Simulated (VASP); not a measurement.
Wanted: the native input for a VASP 6.6.1 run.

| Item | Value |
| --- | --- |
| Task | G0W0 quasiparticle levels |
| Functional | PBE |
| Potentials or basis | VASP PAW PBE potentials, release 64 (Si_GW) |
| Cutoff | 500 eV |
| k mesh | 2 × 2 × 2 |
| Occupations | gaussian, width 0.01 eV |
| Spin | no spin polarisation |
| Dipole correction | no |
| GW scheme | G0W0 |
| GW iterations | 1 |
| Cutoff of the response function | 100 |
| Frequency points | 48 |
| Empty bands | 120 |
| Further INCAR settings | ALGO = EVGW0; EDIFF = 1e-08; NBANDS = 124 |

Si:

```xyz
2
Lattice="0.0000 2.7155 2.7155 2.7155 0.0000 2.7155 2.7155 2.7155 0.0000" Properties=species:S:1:pos:R:3 pbc="T T T"
Si    0.0000    0.0000    0.0000
Si    1.3578    1.3578    1.3578
```

One way to write it, as run:

POSCAR

```
Si
1.0
    0.0000000000      2.7155000000      2.7155000000
    2.7155000000      0.0000000000      2.7155000000
    2.7155000000      2.7155000000      0.0000000000
Si
2
Direct
    0.0000000000      0.0000000000      0.0000000000
    0.2500000000      0.2500000000      0.2500000000
```

INCAR.step1

```
SYSTEM = Si
PREC     = Accurate       ! precision mode
ENCUT    = 500            ! plane-wave cutoff, eV
EDIFF    = 1E-8           ! SCF threshold, eV
ISMEAR   = 0              ! smearing method
SIGMA    = 0.01           ! smearing width, eV
LREAL    = .False.        ! projectors in reciprocal space
LASPH    = .True.         ! aspherical terms in the spheres
NELM     = 80             ! most SCF steps
ALGO     = Normal         ! electronic algorithm
LWAVE    = .True.         ! write WAVECAR
LCHARG   = .False.        ! write CHGCAR
GGA      = PE             ! functional
```

INCAR.step2

```
SYSTEM = Si
PREC     = Accurate       ! precision mode
ENCUT    = 500            ! plane-wave cutoff, eV
EDIFF    = 1E-8           ! SCF threshold, eV
ISMEAR   = 0              ! smearing method
SIGMA    = 0.01           ! smearing width, eV
LREAL    = .False.        ! projectors in reciprocal space
LASPH    = .True.         ! aspherical terms in the spheres
NELM     = 1              ! most SCF steps
ALGO     = Exact          ! electronic algorithm
LWAVE    = .True.         ! write WAVECAR
LCHARG   = .False.        ! write CHGCAR
GGA      = PE             ! functional
NBANDS   = 124            ! bands
LOPTICS  = .True.         ! frequency-dependent dielectric function
ISTART   = 1
```

INCAR.step3

```
SYSTEM = Si
PREC     = Accurate       ! precision mode
ENCUT    = 500            ! plane-wave cutoff, eV
EDIFF    = 1E-8           ! SCF threshold, eV
ISMEAR   = 0              ! smearing method
SIGMA    = 0.01           ! smearing width, eV
LREAL    = .False.        ! projectors in reciprocal space
LASPH    = .True.         ! aspherical terms in the spheres
ALGO     = EVGW0          ! electronic algorithm
LWAVE    = .False.        ! write WAVECAR
LCHARG   = .False.        ! write CHGCAR
GGA      = PE             ! functional
NELMGW   = 1            
NBANDS   = 124            ! bands
ENCUTGW  = 100.0          ! cutoff of the response function
NOMEGA   = 48             ! frequency points
PRECFOCK = Fast         
ISTART   = 1            
NBANDSGW = 12
```

KPOINTS

```
regular mesh
0
Gamma
  2 2 2
  0 0 0
```

Potentials or basis: VASP PAW PBE potentials, release 64 (Si_GW).

Launch:

```bash
$ cat potpaw_PBE.64/Si_GW/POTCAR > POTCAR
$ cp INCAR.step1 INCAR
$ mpirun -np 1 vasp_std > vasp.out
$ cp INCAR.step2 INCAR
$ mpirun -np 1 vasp_std > vasp.out
$ cp INCAR.step3 INCAR
$ mpirun -np 1 vasp_std > vasp.out
```

Results of the run:

```json
{
 "Band gap on the k mesh, mean-field level": "0.60 eV, indirect (least direct gap 2.44 eV)",
 "Quasiparticle gap": "1.04 eV",
 "Least direct quasiparticle gap": "3.10 eV"
}
```

Caveat: the k points lie up to 1.00 Å⁻¹ apart; screening cutoff and mesh are small and nothing is extrapolated, so the quasiparticle values aren't converged.

Wall time 22 s on 1 thread of Intel(R) Xeon(R) Platinum 8488C (Sapphire Rapids), with other jobs on the host, peak memory 0.24 GiB.

Checking the settings:

The output of the VASP run above holds a warning:

```
Automatic setting of frequency mesh for GW failed. Frequency mesh
properly not suitable for determining QP energies. Consider
increasing number of kpoints.
```

The frequency grid, with NOMEGA = 48 and OMEGAMAX left to VASP, is too coarse for a Kohn–Sham gap of 0.60 eV. The warning speaks of k-points, but it appears when OMEGAMAX/NOMEGA is more than about half the Kohn–Sham gap, and a denser frequency grid ends it on the same k mesh.

So the calculation was run again with these lines in the INCAR, and nothing else changed:

```
NOMEGA = 112
OMEGAMAX = 30
```

The warning no longer appears. A third run, with NOMEGA = 208, tests whether that is enough.

|  | first run | second run | third run |
| --- | --- | --- | --- |
| quasiparticle gap (eV) | 1.04 | 1.04 | 0.97 |
| least direct quasiparticle gap (eV) | 3.10 | 3.12 | 3.05 |

The gap is not yet settled: the two finer grids differ by 0.07 eV. VASP's default broadening (CSHIFT) shrinks with the grid's spacing, so finer grids also sharpen the poles, and the three values, 0.97 to 1.04 eV, show the uncertainty from this source. The k mesh, the bands and the response cutoff are unchanged, so this says nothing about their convergence.

All runs used VASP 6.6.1, the later ones in a build with local bug fixes that don't change this comparison. The second took 21 s on one core of an Intel Xeon Platinum 8375C, on a shared host.
